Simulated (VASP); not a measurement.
# GaAs (F-43m) in VASP: notebook, part 2 of 4

VASP 6.6.1.

### 3 G0W0 quasiparticle levels, PBE

Input file POSCAR:

```
GaAs
1.0
    0.0000000000      2.8270000000      2.8270000000
    2.8270000000      0.0000000000      2.8270000000
    2.8270000000      2.8270000000      0.0000000000
Ga As
1 1
Direct
    0.0000000000      0.0000000000      0.0000000000
    0.2500000000      0.2500000000      0.2500000000
```

Input file INCAR.step1:

```
PREC = Accurate
ENCUT = 500
EDIFF = 1E-8
ISMEAR = 0
SIGMA = 0.01
LREAL = False
LASPH = True
NELM = 100
ALGO = Normal
LWAVE = True
LCHARG = False
GGA = PE
```

Input file INCAR.step2:

```
PREC = Accurate
ENCUT = 500
EDIFF = 1E-8
ISMEAR = 0
SIGMA = 0.01
LREAL = False
LASPH = True
NELM = 1
ALGO = Exact
LWAVE = True
LCHARG = False
GGA = PE
NBANDS = 227
LOPTICS = True
ISTART = 1
```

Input file INCAR.step3:

```
PREC = Accurate
ENCUT = 500
EDIFF = 1E-8
ISMEAR = 0
SIGMA = 0.01
LREAL = False
LASPH = True
ALGO = EVGW0
LWAVE = False
LCHARG = False
GGA = PE
NELMGW = 1
NBANDS = 227
ENCUTGW = 113.3
NOMEGA = 48
PRECFOCK = Fast
ISTART = 1
NBANDSGW = 17
```

Input file KPOINTS:

```
regular mesh
0
Gamma
  2 2 2
```

Potentials or basis: VASP PAW PBE potentials, release 64 (Ga_d_GW, As_GW).

Started as:

```console
> cat potpaw_PBE.64/Ga_d_GW/POTCAR potpaw_PBE.64/As_GW/POTCAR > POTCAR
> cp INCAR.step1 INCAR
> mpirun -np 1 vasp_std > vasp.out
> cp INCAR.step2 INCAR
> mpirun -np 1 vasp_std > vasp.out
> cp INCAR.step3 INCAR
> mpirun -np 1 vasp_std > vasp.out
```

OUTCAR:

```text
PREC = Accurate
   ENCUT = 500
   EDIFF = 1E-8
   ISMEAR = 0
   LREAL = False
   LASPH = True
   GGA = PE
   NELMGW = 1
   ENCUTGW = 113.3
   PRECFOCK = Fast
   ISTART = 1

 ion  position               nearest neighbor table
   1  0.000  0.000  0.000-   2 2.45   2 2.45   2 2.45   2 2.45
   2  0.250  0.250  0.250-   1 2.45   1 2.45   1 2.45   1 2.45

  LATTYP: Found a face centered cubic cell.
 ALAT       =     5.6540000000

  Lattice vectors:

 A1 = (   0.0000000000,   2.8270000000,   2.8270000000)
 A2 = (   2.8270000000,   0.0000000000,   2.8270000000)
 A3 = (   2.8270000000,   2.8270000000,   0.0000000000)

Analysis of symmetry for initial positions (statically):
[... 5 lines left out ...]
 face centered cubic supercell.

 Subroutine GETGRP returns: Found 24 space group operations
 (whereof 24 operations were pure point group operations)
 out of a pool of 48 trial point group operations.

The static configuration has the point symmetry T_d .

Analysis of symmetry for dynamics (positions and initial velocities):
[... 5 lines left out ...]
 face centered cubic supercell.

 Subroutine GETGRP returns: Found 24 space group operations
 (whereof 24 operations were pure point group operations)
 out of a pool of 48 trial point group operations.

The dynamic configuration has the point symmetry T_d .

 Subroutine INISYM returns: Found 24 space group operations
 (whereof 24 operations are pure point group operations),
 and found     1 'primitive' translations

----------------------------------------------------------------------------------------

                                     Primitive cell

  volume of cell :      45.1864

  direct lattice vectors                    reciprocal lattice vectors
     0.000000000  2.827000000  2.827000000    -0.176865936  0.176865936  0.176865936
     2.827000000  0.000000000  2.827000000     0.176865936 -0.176865936  0.176865936
     2.827000000  2.827000000  0.000000000     0.176865936  0.176865936 -0.176865936

  length of vectors
     3.997981741  3.997981741  3.997981741     0.306340787  0.306340787  0.306340787

  position of ions in fractional coordinates (direct lattice)
     0.000000000  0.000000000  0.000000000
     0.250000000  0.250000000  0.250000000

  ion indices of the primitive-cell ions
   primitive index   ion index
                 1           1
                 2           2

----------------------------------------------------------------------------------------

 KPOINTS: regular mesh

Automatic generation of k-mesh.
 Grid dimensions read from file:
 generate k-points for:    2    2    2

 Generating k-lattice:

  Cartesian coordinates                     Fractional coordinates (reciprocal lattice)
    -0.088432968  0.088432968  0.088432968     0.500000000  0.000000000  0.000000000
     0.088432968 -0.088432968  0.088432968     0.000000000  0.500000000  0.000000000
     0.088432968  0.088432968 -0.088432968     0.000000000  0.000000000  0.500000000

  Length of vectors
     0.153170393  0.153170393  0.153170393

  Shift w.r.t. Gamma in fractional coordinates (k-lattice)
     0.000000000  0.000000000  0.000000000

 Subroutine IBZKPT returns following result:
 ===========================================

 Found      3 irreducible k-points:

 Following reciprocal coordinates:
            Coordinates               Weight
  0.000000  0.000000  0.000000      1.000000
  0.500000  0.000000  0.000000      4.000000
  0.500000  0.500000  0.000000      3.000000
   k-points           NKPTS =      3   k-points in BZ     NKDIM =      8   number of bands    NBANDS=    227
   number of dos      NEDOS =    301   number of ions     NIONS =      2
   total plane-waves  NPLWV =  27000
   dimension x,y,z NGX =    30 NGY =   30 NGZ =   30
   dimension x,y,z NGXF=    60 NGYF=   60 NGZF=   60
   ions per type =               1   1
   NGX,Y,Z   is equivalent  to a cutoff of  12.47, 12.47, 12.47 a.u.
   NGXF,Y,Z  is equivalent  to a cutoff of  24.95, 24.95, 24.95 a.u.
 SYSTEM =  unknown system
   PREC   = accura    normal or accurate (medium, high low for compatibility)
   ISTART =      1    job   : 0-new  1-cont  2-samecut
   ICHARG =      0    charge: 1-file 2-atom 10-const
   ISPIN  =      1    spin polarized calculation?
   LNONCOLLINEAR =      F non collinear calculations
   LSORBIT =      F    spin-orbit coupling
   LASPH  =      T    aspherical Exc in radial PAW
   ENCUT  =  500.0 eV  36.75 Ry    6.06 a.u.   7.29  7.29  7.29*2*pi/ulx,y,z
   NELM   =     60;   NELMIN=  2; NELMDL=  0     # of ELM steps
   EDIFF  = 0.1E-07   stopping-criterion for ELM
   LREAL  =      F    real-space projection
   EDIFFG = 0.1E-06   stopping-criterion for IOM
   NSW    =      0    number of steps for IOM
   IBRION =     -1    ionic relax: 0-MD 1-quasi-New 2-CG
   NFREE  =      0    steps in history (QN), initial steepest desc. (CG)
   ISIF   =      0    stress and relaxation
   ISYM   =      3    0-nonsym 1-usesym 2-fastsym
   POTIM  = 0.5000    time-step for ionic-motion
   TEBEG  =    0.0;   TEEND  =   0.0 temperature during run
   PSTRESS=    0.0 pullay stress
   NELECT =      18.0000    total number of electrons
   NUPDOWN=      -1.0000    fix difference up-down
   EMIN   =  10.00;   EMAX   =-10.00  energy-range for DOS
   EFERMI =   0.00;   METHOD = LEGACY
   ISMEAR =     0;   SIGMA  =   0.01  broadening in eV -4-tet -1-fermi 0-gaus
   EFERMI_NEDOS =   21; number of points for ismear=-14 and -15
   IALGO  =     38    algorithm
   IMIX   =      4    mixing-type and parameters
     AMIX     =   0.40;   BMIX     =  1.00
     AMIX_MAG =   1.60;   BMIX_MAG =  1.00
  volume/ion in A,a.u.               =      22.59       152.47
  Fermi-wavevector in a.u.,A,eV,Ry     =   1.204564  2.276296 19.741704  1.450974
  Thomas-Fermi vector in A             =   2.340285
   LORBIT       =      0    0 simple, 1 ext, 2 COOP (PROOUT), +10 PAW based schemes
   GGA     = PE    functional components
   LHFCALC =     T    Hartree Fock is set to
   PRECFOCK=fast      Normal, Fast or Accurate (Low or Medium for compatibility)
   ENCUT4O =  -1.0   cutoff for four orbital integrals eV
   NKREDX  =     1    reduce k-point grid by
   NKREDY  =     1    reduce k-point grid by
   NKREDZ  =     1    reduce k-point grid by
   AEXX    =    1.0000 exact exchange contribution
   HFSCREEN=    0.0000 screening length (either q_TF or 0.3 A-1)
   HFSCREENC=   0.0000 screening length for correlation (either q_TF or 0.3 A-1)
   ENCUTFOCK=  -1.0 apply spherical cutoff to Coloumb kernel
   IVDW    =     0    specifies the selected vdW correction
   LEPSILON=     F    determine dielectric tensor
   LRPA    =     F    only Hartree local field effects (RPA)
   LRPAFORCE           =     F    calculate RPA forces
   ENCUTGW             = 113.3    cutoff for response function in eV
   ENCUTGWSOFT         =  90.6    soft cutoff for Coulomb kernel in GW response function in eV
   ENCUTLF             =  -1.0    cutoff for local field effects
   NELMGW              =     1    number of iterations in solving QP/BSE equation
   NELMHF              =     1    number of iterations in the inner HF iteration
   NKREDLFX            =     1    NKREDLFY  =   1   NKREDLFZ  =   1
 non-spin polarized calculation
 Gauss-broadening in eV      SIGMA  =   0.01
  energy-cutoff  :      500.00
  volume of cell :       45.19
 maximum number of plane-waves:      1162
 NGX is ok and might be reduce to    30
  NGX = 16; NGY = 16; NGZ = 16
   NGX = 15   NGY = 15   NGZ = 15
 maximum number of plane-waves:       137
 NGX is ok and might be reduce to    14

 QP shifts <psi_nk| G(iteration)W_0 |psi_nk>: iteration 1
 for sc-GW calculations column KS-energies equals QP-energies in previous step
 and V_xc(KS)=  KS-energies - (<T + V_ion + V_H > + <T+V_H+V_ion>^1  + <V_x>^1)

 k-point   1 :       0.0000    0.0000    0.0000
  band No.  KS-energies  QP-energies   sigma(KS)   V_xc(KS)     V^pw_x(r,r')   Z            occupation Imag(sigma)

      1     -10.9831     -13.5111     -25.2971     -21.7209     -35.1174       0.7069       2.0000       0.3448
      2     -10.9831     -13.5111     -25.2971     -21.7209     -35.1174       0.7069       2.0000       0.3448
      3     -10.9831     -13.5111     -25.2971     -21.7209     -35.1174       0.7069       2.0000       0.3448
      4     -10.9140     -13.4487     -25.3901     -21.8066     -35.1690       0.7073       2.0000       0.3167
      5     -10.9140     -13.4487     -25.3901     -21.8066     -35.1690       0.7073       2.0000       0.3167
      6      -8.5475      -8.9817     -11.7478     -11.1117     -17.9481       0.6827       2.0000       1.0244
[... 9 lines left out ...]
     16      14.0974      14.0186      -9.8985      -9.7986      -4.4357       0.7890       0.0000      -0.2376
     17      15.5652      15.1084      -7.9989      -7.4368      -2.0191       0.8127       0.0000      -0.5562

 k-point   2 :       0.5000    0.0000    0.0000
  band No.  KS-energies  QP-energies   sigma(KS)   V_xc(KS)     V^pw_x(r,r')   Z            occupation Imag(sigma)

      1     -11.0478     -13.5262     -24.9216     -21.4302     -34.6806       0.7098       2.0000       0.3852
      2     -10.9653     -13.5005     -25.3261     -21.7500     -35.1435       0.7089       2.0000       0.3414
      3     -10.9653     -13.5005     -25.3261     -21.7500     -35.1435       0.7089       2.0000       0.3414
      4     -10.9092     -13.4590     -25.4074     -21.8219     -35.1936       0.7111       2.0000       0.3169
      5     -10.9092     -13.4590     -25.4074     -21.8219     -35.1936       0.7111       2.0000       0.3169
      6      -6.7417      -7.3271     -12.8747     -12.0581     -18.4536       0.7170       2.0000       0.7775
[... 9 lines left out ...]
     16      15.9055      15.8375      -9.6009      -9.5148      -3.5719       0.7906       0.0000      -0.4299
     17      16.5496      16.6224     -10.0865     -10.1797      -3.6863       0.7817       0.0000      -0.4624

 k-point   3 :       0.5000    0.5000    0.0000
  band No.  KS-energies  QP-energies   sigma(KS)   V_xc(KS)     V^pw_x(r,r')   Z            occupation Imag(sigma)

      1     -11.0780     -13.5368     -24.8754     -21.3984     -34.6397       0.7072       2.0000       0.3872
      2     -10.9385     -13.4625     -25.3018     -21.7333     -35.0647       0.7073       2.0000       0.3205
      3     -10.9356     -13.4907     -25.4147     -21.8217     -35.2430       0.7111       2.0000       0.3367
      4     -10.9356     -13.4907     -25.4147     -21.8217     -35.2430       0.7111       2.0000       0.3367
      5     -10.9016     -13.4531     -25.4156     -21.8327     -35.1994       0.7121       2.0000       0.3142
      6      -5.9534      -6.5605     -13.1134     -12.3012     -18.3976       0.7476       2.0000       0.7623
[... 9 lines left out ...]
     16      17.4167      17.2799      -9.6799      -9.5061      -3.5826       0.7871       0.0000      -0.3828
     17      17.4407      17.2368     -10.0978      -9.8461      -4.2570       0.8101       0.0000      -0.3857
```

It took 72 s on 1 thread of Intel Xeon 8259CL, shared host; peak memory 0.29 GiB.

Results:

```yaml
Band_gap_on_the_k_mesh_mean-field_level: 0.44 eV, direct
Quasiparticle_gap: 1.43 eV
Least_direct_quasiparticle_gap: 1.43 eV
```

Caveat: the k points lie up to 0.96 Å⁻¹ apart; screening cutoff and mesh are small and nothing is extrapolated, so the quasiparticle values aren't converged.

[end of part 2 of 4]

Follow-up:

The output of one of the VASP runs behind these results (GaAs, GW on PBE, 2×2×2 mesh) holds a warning:

```
Automatic setting of frequency mesh for GW failed. Frequency mesh
properly not suitable for determining QP energies. Consider
increasing number of kpoints.
```

The frequency grid, with NOMEGA = 48 and OMEGAMAX left to VASP, is too coarse for a Kohn–Sham gap of 0.44 eV. The warning speaks of k-points, but it appears when OMEGAMAX/NOMEGA is more than about half the Kohn–Sham gap, and a denser frequency grid ends it on the same k mesh.

So the calculation was run again with these lines in the INCAR, and nothing else changed:

```
NOMEGA = 160
OMEGAMAX = 30
```

The warning no longer appears. A third run, with NOMEGA = 256, tests whether that is enough.

|  | first run | second run | third run |
| --- | --- | --- | --- |
| quasiparticle gap (eV) | 1.43 | 1.41 | 1.48 |
| least direct quasiparticle gap (eV) | 1.43 | 1.41 | 1.52 |

The gap is not yet settled: the two finer grids differ by 0.07 eV. VASP's default broadening (CSHIFT) shrinks with the grid's spacing, so finer grids also sharpen the poles, and the three values, 1.41 to 1.48 eV, show the uncertainty from this source. The k mesh, the bands and the response cutoff are unchanged, so this says nothing about their convergence.

All runs used VASP 6.6.1, the later ones in a build with local bug fixes that don't change this comparison. The second took 30 s on one core of an Intel Xeon 6975P-C, on a shared host.
